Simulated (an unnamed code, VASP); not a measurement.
# HfTe2: VASP beside the unnamed code, part 2 of 2

One calculation is typed for both programs; each brings its own data sets. How far apart do they land? The cell is taken from a series of runs on this material, whose earlier steps may have relaxed, scaled, displaced or heated it; both programs get it as it stands.

VASP 6.6.1 and the unnamed code.

So far: Set-up; VASP: zone-centre phonons, PBEsol.

## Step 3: unnamed code: zone-centre phonons, PBEsol

Level of this step: the unnamed code beside VASP: Kohn-Sham DFT, plane waves, PBEsol (unnamed code).

The unnamed code runs on its PAW soft_1 files.

The same cell, functional, mesh and smearing now go to the unnamed code, which takes its cutoff from its data sets.

Input file input.yaml:

```yaml
crystal:
  lattice:
    - [3.9966929047, 0.0, 0.0]
    - [-1.9983464524, 3.4612375866, 0.0]
    - [0.0, 0.0, 30.424]
  atoms:
    - { symbol: Hf, position: [0.0, 0.0, 0.328687878] }
    - { symbol: Te, position: [0.3333333333, 0.6666666667, 0.3853911565] }
    - { symbol: Te, position: [0.6666666667, 0.3333333333, 0.2719845995] }
  periodic: [true, true, false]
kpoints:
  mp_grid: { grid: [12, 12, 1] }
hamiltonian:
  xc: pbesol
  pseudopotentials: { kind: paw, paw: { folder: soft_1 }, xc_functional: pbe }
scf:
  occupations: { method: methfessel_paxton, width: 0.2 }
output:
  eigenvalues: true
phonons:
  method: dfpt
```

Launch:

```bash
> dft run input.yaml --threads 4 --pin off --max-ram 16384MiB --backend cpu --events-out ev --progress --plain --runs-dir out
```

Numbers of over 12 decimals in the logs are rounded to 6 here.

The log of the run:

```text
Warning: crystal.symmetry: narrowed to the stabiliser of the run's FFT grids — unitary ops 12 → 6. A phonons.method: dfpt run fills in the rows of the dynamical matrix that it does not solve by its symmetry operations, which is exact only for operations that map its FFT grids onto themselves: filled in by any other, the frequencies could depend on the order in which like atoms are typed, or, by more than the grids' own error, on where the crystal sits among the grids' points. Excluded: 6 operations. The run can therefore solve more perturbations, solve them on more k-points, or both, and cost more. [rest of the remark cut]
Engine: dft, aarch64-unknown-linux-gnu
Pseudopotentials: kind: paw
Pseudopotential: Hf, paw, valence charge 26, recommended cutoff 420 eV (normal), soft_1/Hf.paw
Pseudopotential: Te, paw, valence charge 16, recommended cutoff 420 eV (normal), soft_1/Te.paw
Functional definition: PBEsol
  exchange = pbesol_x
  correlation = pbesol_c
Crystal: 3 atoms, lattice volume = 420.871 Å³
Basis set: ecut = 420 eV, 8297 PW (Γ), exchange–correlation on 54×54×432 points (8 copies of the dense FFT grid, shifted against one another)
Bands: 35, of which v1, the nominal top of the filled ones, is band 29 counted from 1 (28 counted from 0)
Symmetry: 12 space group operations
k-points: 43 of 144 (irreducible under 2 space group operations, time reversal used)
Non-local potential: Hf, projectors of the file, l = 0: 3, l = 1: 2, l = 2: 2, l = 3: 3
Non-local potential: Te, projectors of the file, l = 0: 2, l = 1: 2, l = 2: 2, l = 3: 1
PAW form: soft (Blöchl's): semilocal exchange-correlation on the pseudo side does not see the compensation charge
PAW frozen core: Hf, regenerated for the run's functional, and the local potential with it (the file was generated under x = pbe(κ = 0.804, μ = 0.219515), c = pbe(β = 0.066725))
PAW frozen core: Te, regenerated for the run's functional, and the local potential with it (the file was generated under x = pbe(κ = 0.804, μ = 0.219515), c = pbe(β = 0.066725))
PAW one-centre angular grid: Hf, 590 points (default); XC on 64 Gauss nodes
PAW one-centre angular grid: Te, 590 points (default); XC on 64 Gauss nodes
Initial density: superposition of atomic densities (neutral atoms: chi_scale 0, normalization atom)
Initial wavefunctions: pseudopotential atomic-orbital guess
Functional: x = pbesol(κ = 0.804, μ = 0.123457), c = pbesol(β = 0.046)
iter 1 solved again at ethr=2.02e-3 eV; its pass at ethr=3.10e-3 eV (dr2=1.17e0 eV) is discarded
SCF iter   1: F=—  HF=-29404.599030 eV  |F-HF|=—  |Δ(HF+E_count)|=         —  Δρ=1.38e-2  dr2=1.17e0  ethr=2.02e-3  ⟨swp⟩=1.4  Hψ=10960  notcnv=0
preconditioner: auto → LDOS  [insulator: Δε(μ)=0.152 eV  Ē_g=11.108 eV  σ=0.200 eV  W_gap=0.58  n_scr=60 (ndim 8)  ℏωp=9.9 eV  f_vac=0.753  D(μ)=0.35/eV (n_scr^D=2)  ε∞_Penn≈1.8  β→1.0]
SCF iter   2: F=—  HF=-29404.634921 eV  |F-HF|=—  |Δ(HF+E_count)|=   3.59e-2  S|Δr|=    0.00e0  Δρ=1.14e-2  dr2=9.78e-1  ethr=2.02e-3  ⟨swp⟩=4.3  Hψ=4271  notcnv=0  defer=15
SCF iter   3: F=—  HF=-29404.305852 eV  |F-HF|=—  |Δ(HF+E_count)|=   3.29e-1  S|Δr|=    0.00e0  Δρ=2.85e-3  dr2=5.98e-2  ethr=1.69e-3  ⟨swp⟩=3.8  Hψ=3864  notcnv=0  defer=25
SCF iter   4: F=—  HF=-29404.283776 eV  |F-HF|=—  |Δ(HF+E_count)|=   2.21e-2  S|Δr|=    0.00e0  Δρ=1.05e-3  dr2=1.09e-2  ethr=1.03e-4  ⟨swp⟩=2.7  Hψ=3228  notcnv=0  defer=24
SCF iter   5: F=—  HF=-29404.281153 eV  |F-HF|=—  |Δ(HF+E_count)|=   2.62e-3  S|Δr|=    0.00e0  Δρ=2.63e-4  dr2=2.50e-4  ethr=1.87e-5  ⟨swp⟩=4.0  Hψ=3414  notcnv=0  defer=24
SCF iter   6: F=—  HF=-29404.281195 eV  |F-HF|=—  |Δ(HF+E_count)|=   4.23e-5  S|Δr|=    0.00e0  Δρ=7.26e-5  dr2=1.23e-5  ethr=4.32e-7  ⟨swp⟩=3.0  Hψ=3240  notcnv=0  defer=24
SCF iter   7: F=—  HF=-29404.281209 eV  |F-HF|=—  |Δ(HF+E_count)|=   1.32e-5  S|Δr|=    0.00e0  Δρ=2.03e-5  dr2=5.97e-7  ethr=2.12e-8  ⟨swp⟩=3.1  Hψ=3423  notcnv=0  defer=24
SCF iter   8: F=—  HF=-29404.281294 eV  |F-HF|=—  |Δ(HF+E_count)|=   8.57e-5  S|Δr|=    0.00e0  Δρ=4.50e-6  dr2=4.86e-8  ethr=1.03e-9  ⟨swp⟩=3.8  Hψ=3501  notcnv=0  defer=23
SCF iter   9: F=—  HF=-29404.281295 eV  |F-HF|=—  |Δ(HF+E_count)|=   3.68e-7  S|Δr|=    0.00e0  Δρ=5.59e-7  dr2=1.45e-9  ethr=8.38e-11  ⟨swp⟩=2.7  Hψ=2970  notcnv=0  defer=23
SCF iter  10: F=—  HF=-29404.281295 eV  |F-HF|=—  |Δ(HF+E_count)|=   1.35e-8  S|Δr|=    0.00e0  Δρ=8.56e-8  dr2=2.98e-11  ethr=2.51e-12  ⟨swp⟩=3.4  Hψ=3367  notcnv=0  defer=23
SCF iter  11: F=-29404.281295 eV  HF=-29404.281295 eV  |F-HF|=2.62e-10  |Δ(HF+E_count)|=   1.13e-9  S|Δr|=    0.00e0  Δρ=1.61e-8  dr2=6.98e-13  ethr=1.00e-12  ⟨swp⟩=21.2  Hψ=12034  notcnv=0
SCF 1 converged in 11 iterations: F = -29404.281295 eV  dr2 = 6.98e-13
  greatest PAW one-centre occupation: 0.998 electrons in one spin orbital (limit 2), on the Hf atom at site 0 (counted from 0), in its partial waves of l = 3
DFPT response loops at Γ: preconditioner auto → none (partly filled bands, converged f_vac=0.760); β = 0.50; Broyden in place of MSR1
SCF converged after 11 iterations
Stability not checked: this state was not tested for a lower state beside it, because cold or Methfessel-Paxton smearing, or corrected tetrahedra, fill the levels in a way that the test cannot read (fill_not_monotonic; see scf.lower_state_search)
Free energy (F): -29404.281295 eV
Harris-Foulkes:  -29404.281295 eV  (|F-HF|=2.62e-10)
Internal energy: -29404.279721 eV  (E = F + TS)
E sigma→0 (E₀):  -29404.280901 eV
Entropy (-TS):   -0.001573 eV (-0.524 meV/atom)
Fermi energy:    -4.838459 eV
--- Per-component energies (eV) ---
  E_band       = -1576.064436
  E_kinetic    = 750.244012
  E_local      = -143221.029188  (includes V_loc(G=0)·N_el)
  E_nonlocal   = 204.910224
  E_hartree    = 71001.799472
  E_xc         = -505.470975
  E_vxc        = -455.666558  (∫ρ·V_xc dr)
  E_paw        = -16765.820106  (= ΣΔE_a)
  E_vpaw       = -858.122028  (= ΣTr[D̂ρ^β])
  E_aug_tail   = 0.000273  (compensation charges beyond the density's cutoff)
  E_ewald      = 59129.085888
  E_core_change = 2.000679  (= ΣΔE_core)
  E_smearing   = -0.001573  (= −TS)
  E_closure    = -0.000000  (closes the sum)
  Σ components = -29404.281295   (vs F -29404.281295, Δ=0.00e0)
--- Band table (eV; the first three rows and the last of 43) ---
  k-point 0: bands = [... 25 lower, -7.0499, -6.1340, -4.5757, -4.5757, -4.0060, -4.0060, -3.7967, -0.9695, ... 2 higher]
  k-point 1: bands = [... 25 lower, -7.0255, -5.9347, -5.3585, -4.9518, -3.9918, -3.6275, -3.4361, -1.1777 (-1.1777°), ... 2 higher]
  k-point 2: bands = [... 25 lower, -6.9720, -6.5053, -5.7399, -5.4346, -4.1868, -3.1597, -3.0402, -1.6198 (-1.6198°), ... 2 higher]
  k-point 42: bands = [... 25 lower, -7.7464, -7.3333, -7.2343, -6.5417, -3.4994, -3.1107, -2.5736, -1.6187, ... 2 higher]
  ° read free of the cell's end (the report's vacuum.weakly_bound_levels)
--- Phonons (Γ-DFPT): 6 representative perturbations + reference, on 43 of 144 k-points (Σ response iterations 27) ---
  ASR residual: 7.501e-5 → 0.000e0 eV/Å²; symmetrization residual: 1.128e-4 eV/Å²
  The last average, over the group as it would stand without the narrowing to the FFT grids, took up to 1.061e-5 eV/Å² of the zone centre's force constants
  ASR residual per site (eV/Å²): 4.26e-5 1.72e-5 7.50e-5
  Γ frequencies (cm⁻¹): 0.00 0.00 0.00 92.47 92.47 101.98 101.98 136.33 173.99
  non-analytic LO–TO correction: not included (Born effective charges unavailable; polar crystals: no LO–TO splitting at Γ)
```

Wall time 2.7 min (4 threads of Arm Neoverse V1, shared host); peak memory 2.2 GiB.

The column dr2 measures how far the density is from self-consistency, as an energy; F and HF (Harris–Foulkes) agree once it is small.

## Step 4: Comparison

Known differences besides the potentials themselves: the unnamed code cuts the interaction across the vacuum, VASP repeats the sheet with a dipole correction (LDIPOL); the data sets hold 58 valence electrons in the unnamed code (on its PAW soft_1 files) and 22 in VASP; the cutoff is 420 eV in the unnamed code and 500 eV in VASP; the unnamed code makes its cores anew for this functional, VASP keeps those of its PBE data sets. Total energies have different zeros and are not compared.

The two programs side by side:

```
                              quantity  unnamed  VASP  difference
frequency 1 of the sorted lists (cm⁻¹)     0.0  -16.8       +16.8
```

That frequency is where the two lists differ most. Here are all the zone-centre modes by rising frequency (cm⁻¹; imaginary ones negative). Three are rigid translations and should lie at zero:

```
program                                                      modes
 unnamed     0.0, 0.0, 0.0, 92.5, 92.5, 102.0, 102.0, 136.3, 174.0
   VASP  -16.8, -0.1, -0.1, 91.9, 91.9, 102.0, 102.0, 136.4, 175.9
```

Not compared: the zone-centre modes one by one (VASP has an acoustic mode far from zero). Where the cell holds vacuum, a pressure given here is an average over it and none of the material.

## Step 5: Summary of results

| Quantity | Value |
| --- | --- |
| difference in frequency 1 of the sorted lists (zone-centre phonons, PBEsol) | 17 cm⁻¹ |

The difference in frequency 1 of the sorted lists is 17 cm⁻¹ (zone-centre phonons, PBEsol). The data sets hold unlike numbers of valence electrons (58 in the unnamed code and 22 in VASP), so part of the differences may come from the potentials. What causes the difference of the zone-centre phonons, PBEsol pair stays open here. Such differences can come from data sets, numerical settings and the points named under the comparisons, not from the functional's error against experiment.

## A fault in the set-up: the dipole correction in a response run

The run discussed here is from an earlier part, so its input isn't shown above.

The input of VASP's phonon run of HfTe2 at PBEsol combines linear response (IBRION = 8) with the dipole correction (LDIPOL). VASP doesn't warn of that, but in this version the combination can spoil the modes that move atoms along the normal. The modes show it: a free slab can be moved in any direction at no cost, so three of them must be zero, yet only two lie within 10 cm⁻¹ of zero.

The rerun leaves the dipole correction out. Changes to INCAR:

```diff
-LDIPOL = .TRUE.
-IDIPOL = 3
-DIPOL = 0.5 0.5 0.329
-LVHAR = .TRUE.
-KPAR = 2
+KPAR = 4
```

KPAR shares the k points among the ranks. The runs side by side:

| run | LDIPOL |
| --- | --- |
| first run | on |
| rerun | off |
| finite displacements | on |

The modes in cm⁻¹, with imaginary ones negative and each column sorted, so that a row need not be the same vibration throughout:

| no. | first run | rerun | finite displacements | unnamed code, unchanged |
| --- | --- | --- | --- | --- |
| 1 | -16.8 | -0.2 | -0.1 | 0.0 |
| 2 | -0.1 | -0.2 | -0.1 | 0.0 |
| 3 | -0.1 | 0.0 | 0.0 | 0.0 |
| 4 | 91.9 | 92.0 | 91.9 | 92.5 |
| 5 | 91.9 | 92.0 | 91.9 | 92.5 |
| 6 | 102.0 | 102.0 | 101.9 | 102.0 |
| 7 | 102.0 | 102.0 | 101.9 | 102.0 |
| 8 | 136.4 | 136.4 | 136.4 | 136.3 |
| 9 | 175.9 | 173.6 | 173.7 | 174.0 |

Finite displacements (IBRION = 6) are an independent check, and do work with the dipole correction. Row by row, the rerun and that check differ by at most 0.2 cm⁻¹. The first run was on 2 MPI ranks of Intel Xeon Platinum 8559C (Emerald Rapids), shared host. The new runs used another build of VASP 6.6.1, on 4 MPI ranks of AMD EPYC (Zen 3) in a virtual machine, shared host.

Row by row, the first run and the rerun differ most at no. 1 (-16.8 against -0.2 cm⁻¹). Row by row, the rerun and the unnamed code differ by at most 0.6 cm⁻¹. These values supersede the first ones. Other numbers and conclusions above still rest on the first settings, and may be off too.

[Lines on the potential files, build, host, timing and source positions are cut from VASP's logs without a mark.]

[Logs are printed without paths, hosts, clocks, repeated set-up lines and the standing remarks that a program may print on its own settings, such as how far it seeks lower states.]

[Hosts, paths, dates, database ids (printed as entryN), source tags and the programs' standing remarks are cut or masked in the printed files.]

[VASP runs that did not converge can be left out without a line of their own.]
